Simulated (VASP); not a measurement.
# Pb (Lead): interstitial H from one void to a neighbouring one, part 2 of 2

Aim: the barrier for one hop in Pb (Lead): interstitial H from one void to a neighbouring one. The start is a cell from a database of measured crystal structures.

VASP 6.6.1, plane waves and PAW; the level of theory is named at each step.

So far. Step 3 (Relax the start): The run ended after 33 ionic steps, 0.439 eV below its first step, once the forces on the free atoms met EDIFFG = -0.05. Step 4 (Relax the end): The run ended after 19 ionic steps, 0.323 eV below its first step, once the forces on the free atoms met EDIFFG = -0.05.

### 5. Nudged elastic band

Images on a straight line between the ends relax across the path, while springs keep them spaced along it.

INCAR

```
SYSTEM = HPb27
PREC = Normal
ENCUT = 280
EDIFF = 1E-05
NELM = 120
ISMEAR = 1
SIGMA = 0.15
LREAL = Auto
ALGO = Fast
GGA = PE
LWAVE = .FALSE.
LCHARG = .FALSE.
IMAGES = 3
SPRING = -5
IBRION = 1
POTIM = 0.3
NSW = 60
EDIFFG = -0.05
ISYM = 0
ISIF = 0
```

POSCAR

```
HPb27
1.0
    0.0000000000      7.5342765354      7.5342765354
    7.5342765354      0.0000000000      7.5342765354
    7.5342765354      7.5342765354      0.0000000000
Pb H
27 1
Direct
    0.0248668565      0.9852145302      0.0007891571
    0.0037822823      0.9828488496      0.3496105702
    0.0168446261      0.9811957404      0.6733544046
    0.9881709545      0.3540276910      0.9973076323
    0.9826254105      0.3515985003      0.3509434858
    0.9886325974      0.3411329826      0.6772394866
    0.0028344071      0.6691889169      0.9803204934
    0.9884077697      0.6737601260      0.3238369499
    0.9842802108      0.6675546749      0.6566080217
    0.3124267593      0.0216476881      0.0165489410
    0.3198408294      0.0009993819      0.3508408191
    0.3315490816      0.0070626150      0.6682385486
    0.3293970639      0.3454186767      0.9822069636
    0.3238070425      0.3319969688      0.3199978054
    0.3375598633      0.3330598287      0.6471247628
    0.3481972724      0.6521125241      0.0078526645
    0.3454578116      0.6502474311      0.3380937240
    0.3537766882      0.6566251534      0.6700850353
    0.6571801456      0.0003215136      0.9845603855
    0.6646449164      0.0003579645      0.3151891120
    0.6622799219      0.0053480849      0.6514801948
    0.6833350136      0.3152958371      0.0025714231
    0.6891966775      0.3231211174      0.3330743356
    0.6793099962      0.3253001180      0.6768463748
    0.6564261419      0.6744028666      0.0045352358
    0.6574374569      0.6779256470      0.3401165936
    0.6496260150      0.6809702489      0.6808866612
    0.1787159471      0.1547304320      0.1655994126
```

KPOINTS

```
Automatic mesh
0
Gamma
2 2 2
0 0 0
```

00/POSCAR

```
HPb27
1.0
    0.0000000000      7.5342765354      7.5342765354
    7.5342765354      0.0000000000      7.5342765354
    7.5342765354      7.5342765354      0.0000000000
Pb H
27 1
Direct
    0.0248668565      0.9852145302      0.0007891571
    0.0037822823      0.9828488496      0.3496105702
    0.0168446261      0.9811957404      0.6733544046
    0.9881709545      0.3540276910      0.9973076323
    0.9826254105      0.3515985003      0.3509434858
    0.9886325974      0.3411329826      0.6772394866
    0.0028344071      0.6691889169      0.9803204934
    0.9884077697      0.6737601260      0.3238369499
    0.9842802108      0.6675546749      0.6566080217
    0.3124267593      0.0216476881      0.0165489410
    0.3198408294      0.0009993819      0.3508408191
    0.3315490816      0.0070626150      0.6682385486
    0.3293970639      0.3454186767      0.9822069636
    0.3238070425      0.3319969688      0.3199978054
    0.3375598633      0.3330598287      0.6471247628
    0.3481972724      0.6521125241      0.0078526645
    0.3454578116      0.6502474311      0.3380937240
    0.3537766882      0.6566251534      0.6700850353
    0.6571801456      0.0003215136      0.9845603855
    0.6646449164      0.0003579645      0.3151891120
    0.6622799219      0.0053480849      0.6514801948
    0.6833350136      0.3152958371      0.0025714231
    0.6891966775      0.3231211174      0.3330743356
    0.6793099962      0.3253001180      0.6768463748
    0.6564261419      0.6744028666      0.0045352358
    0.6574374569      0.6779256470      0.3401165936
    0.6496260150      0.6809702489      0.6808866612
    0.1787159471      0.1547304320      0.1655994126
```

01/POSCAR

```
HPb27
1.0
    0.0000000000      7.5342765354      7.5342765354
    7.5342765354      0.0000000000      7.5342765354
    7.5342765354      7.5342765354      0.0000000000
Pb H
27 1
Direct
    0.0183025558      0.9891798840     -0.0020365670
    0.0018701247      0.9865139039      0.3458121694
    0.0135538889      0.9844721328      0.6722298543
    0.9922253394      0.3431706666      0.9964476729
    0.9897900855      0.3477861079      0.3438735225
    0.9904932247      0.3426155553      0.6695958803
    0.0010817669      0.6710139833      0.9877073379
    0.9882125158      0.6778051414      0.3253596316
    0.9824979491      0.6677308735      0.6642195749
    0.3219902186      0.0166215451      0.0083148066
    0.3216085873     -0.0041565477      0.3486524692
    0.3336297041      0.0014634571      0.6671022270
    0.3280776646      0.3427896220      0.9898749661
    0.3238003889      0.3353523890      0.3269524990
    0.3352789854      0.3382512582      0.6505825876
    0.3484280877      0.6545190269      0.0047733036
    0.3452899484      0.6543784296      0.3346772776
    0.3487887618      0.6562763423      0.6692116687
    0.6553298290      0.0013712714      0.9937680944
    0.6594822424     -0.0006729824      0.3247881750
    0.6632875083      0.0081429668      0.6563713806
    0.6757765205      0.3167374772      0.0066894893
    0.6862572743      0.3243976777      0.3326591108
    0.6800036072      0.3297468036      0.6679457530
    0.6611165698      0.6696933746      0.0058918601
    0.6618567715      0.6749624688      0.3357661590
    0.6538252967      0.6755899142      0.6748642968
    0.1756927010      0.1553962689      0.0868536586
```

02/POSCAR

```
HPb27
1.0
    0.0000000000      7.5342765354      7.5342765354
    7.5342765354      0.0000000000      7.5342765354
    7.5342765354      7.5342765354      0.0000000000
Pb H
27 1
Direct
    0.0117382550      0.9931452378     -0.0048622910
   -0.0000420329      0.9901789582      0.3420137686
    0.0102631516      0.9877485252      0.6711053040
    0.9962797243      0.3323136422      0.9955877134
    0.9969547604      0.3439737155      0.3368035592
    0.9923538520      0.3440981280      0.6619522740
   -0.0006708734      0.6728390496      0.9950941824
    0.9880172618      0.6818501568      0.3268823134
    0.9807156874      0.6679070722      0.6718311280
    0.3315536780      0.0115954022      0.0000806722
    0.3233763452     -0.0093124772      0.3464641192
    0.3357103266     -0.0041357008      0.6659659054
    0.3267582653      0.3401605672      0.9975429686
    0.3237937353      0.3387078092      0.3339071927
    0.3329981074      0.3434426877      0.6540404124
    0.3486589030      0.6569255298      0.0016939426
    0.3451220852      0.6585094280      0.3312608312
    0.3438008355      0.6559275312      0.6683383022
    0.6534795123      0.0024210293      1.0029758033
    0.6543195684     -0.0017039292      0.3343872381
    0.6642950948      0.0109378486      0.6612625664
    0.6682180274      0.3181791174      0.0108075555
    0.6833178711      0.3256742380      0.3322438860
    0.6806972182      0.3341934892      0.6590451312
    0.6658069976      0.6649838825      0.0072484844
    0.6662760862      0.6719992905      0.3314157244
    0.6580245784      0.6702095794      0.6688419324
    0.1726694550      0.1560621058      0.0081079046
```

03/POSCAR

```
HPb27
1.0
    0.0000000000      7.5342765354      7.5342765354
    7.5342765354      0.0000000000      7.5342765354
    7.5342765354      7.5342765354      0.0000000000
Pb H
27 1
Direct
    0.0051739543      0.9971105917     -0.0076880151
   -0.0019541905      0.9938440124      0.3382153678
    0.0069724144      0.9910249176      0.6699807537
    1.0003341092      0.3214566178      0.9947277540
    1.0041194354      0.3401613231      0.3297335960
    0.9942144793      0.3455807008      0.6543086678
   -0.0024235136      0.6746641160      1.0024810268
    0.9878220079      0.6858951723      0.3284049951
    0.9789334256      0.6680832708      0.6794426812
    0.3411171373      0.0065692592     -0.0081534621
    0.3251441030     -0.0144684068      0.3442757692
    0.3377909490     -0.0097348587      0.6648295839
    0.3254388660      0.3375315125      1.0052109712
    0.3237870817      0.3420632293      0.3408618864
    0.3307172294      0.3486341173      0.6574982372
    0.3488897183      0.6593320326     -0.0013854183
    0.3449542221      0.6626404265      0.3278443848
    0.3388129092      0.6555787200      0.6674649356
    0.6516291956      0.0034707872      1.0121835122
    0.6491568944     -0.0027348761      0.3439863011
    0.6653026812      0.0137327305      0.6661537522
    0.6606595343      0.3196207575      0.0149256218
    0.6803784678      0.3269507984      0.3318286613
    0.6813908292      0.3386401747      0.6501445094
    0.6704974254      0.6602743904      0.0086051088
    0.6706954008      0.6690361122      0.3270652897
    0.6622238600      0.6648292447      0.6628195681
    0.1696462089      0.1567279427     -0.0706378494
```

04/POSCAR

```
HPb27
1.0
    0.0000000000      7.5342765354      7.5342765354
    7.5342765354      0.0000000000      7.5342765354
    7.5342765354      7.5342765354      0.0000000000
Pb H
27 1
Direct
   -0.0013903464      1.0010759455     -0.0105137391
   -0.0038663481      0.9975090667      0.3344169670
    0.0036816772      0.9943013100      0.6688562034
    1.0043884941      0.3105995934      0.9938677946
    1.0112841104      0.3363489307      0.3226636327
    0.9960751066      0.3470632735      0.6466650615
   -0.0041761538      0.6764891823      1.0098678713
    0.9876267540      0.6899401877      0.3299276768
    0.9771511639      0.6682594694      0.6870542344
    0.3506805966      0.0015431162     -0.0163875965
    0.3269118609     -0.0196243363      0.3420874193
    0.3398715715     -0.0153340166      0.6636932623
    0.3241194667      0.3349024578      1.0128789737
    0.3237804281      0.3454186495      0.3478165800
    0.3284363515      0.3538255468      0.6609560620
    0.3491205336      0.6617385354     -0.0044647793
    0.3447863589      0.6667714250      0.3244279384
    0.3338249828      0.6552299089      0.6665915690
    0.6497788790      0.0045205450      1.0213912211
    0.6439942204     -0.0037658230      0.3535853642
    0.6663102677      0.0165276124      0.6710449380
    0.6531010412      0.3210623977      0.0190436880
    0.6774390646      0.3282273587      0.3314134365
    0.6820844402      0.3430868603      0.6412438876
    0.6751878533      0.6555648984      0.0099617331
    0.6751147154      0.6660729340      0.3227148551
    0.6664231417      0.6594489100      0.6567972037
    0.1666229628      0.1573937796     -0.1493836034
```

PAW data sets: Pb and H (PBE family, release 64).

Started as:

```
$ mpirun -np 3 vasp_std
```

Run time: 31 min. Hardware: 3 MPI ranks of Intel Xeon Platinum 8488C (Sapphire Rapids), shared host; peak memory 1.3 GiB.

The band used up its steps before its forces met the threshold, so no barrier is taken from it.

### 6. Outcome

| Property | Result |
| --- | --- |
| result | none |

What this shows: The session ends without its result: «nudged elastic band» used up its steps.

### Converging the band

The elastic band in step 5 stopped after 60 ionic steps without meeting its force threshold of 0.05 eV/Å, because NSW = 60 allowed no more. The sign is a missing line: its log doesn't end with «reached required accuracy». So its path isn't yet the one of least energy.

The first run and the new tries:

| run | outcome | wall time |
| --- | --- | --- |
| first run | not converged after 60 ionic steps | 31 min |
| more ionic steps | converged after 63 ionic steps | 17 min |

The first run was on 3 MPI ranks of Intel Xeon Platinum 8488C (Sapphire Rapids), shared host. The rerun used another build of VASP 6.6.1, on 15 MPI ranks of AMD EPYC (Zen 4) in a virtual machine, shared host. The input that worked differs from the first in these lines:

```diff
-NSW = 60
+NSW = 300
```

VASP rounds the bands to 70 for these ranks. Started by `mpirun -np 15 vasp_std`, it ends with:

```text
RMM:   2    -0.967208541173E+02   -0.17696E-03   -0.19591E-03  1129   0.112E-01    0.217E-02
RMM:   3    -0.967208904705E+02   -0.36353E-04   -0.34129E-04  1248   0.415E-02    0.194E-02
RMM:   4    -0.967208939965E+02   -0.35260E-05   -0.41391E-05   900   0.154E-02
  63 F= -.96720894E+02 E0= -.96730920E+02  d E =-.336398E-03
 BRION: g(F)=  0.684E-03 g(S)=  0.000E+00 BRIONS problems: POTIM should be increased
 retain N=  1 mean eig=21.23
 eig:  21.226
 reached required accuracy - stopping structural energy minimisation
```

The images between the ends now lie at +0.018, +0.102 and +0.130 eV from the start, where the unfinished band had +0.026, +0.143 and +0.144 eV.

[Lines on the potential files, build, host, timing and source positions are cut from VASP's logs without a mark.]

[Logs are printed without paths, hosts, clocks, repeated set-up lines and the standing remarks that a program may print on its own settings, such as how far it seeks lower states.]

[Hosts, paths, dates, database ids (printed as entryN), source tags and the programs' standing remarks are cut or masked in the printed files.]

[Runs that stopped without an error message from VASP are left out.]
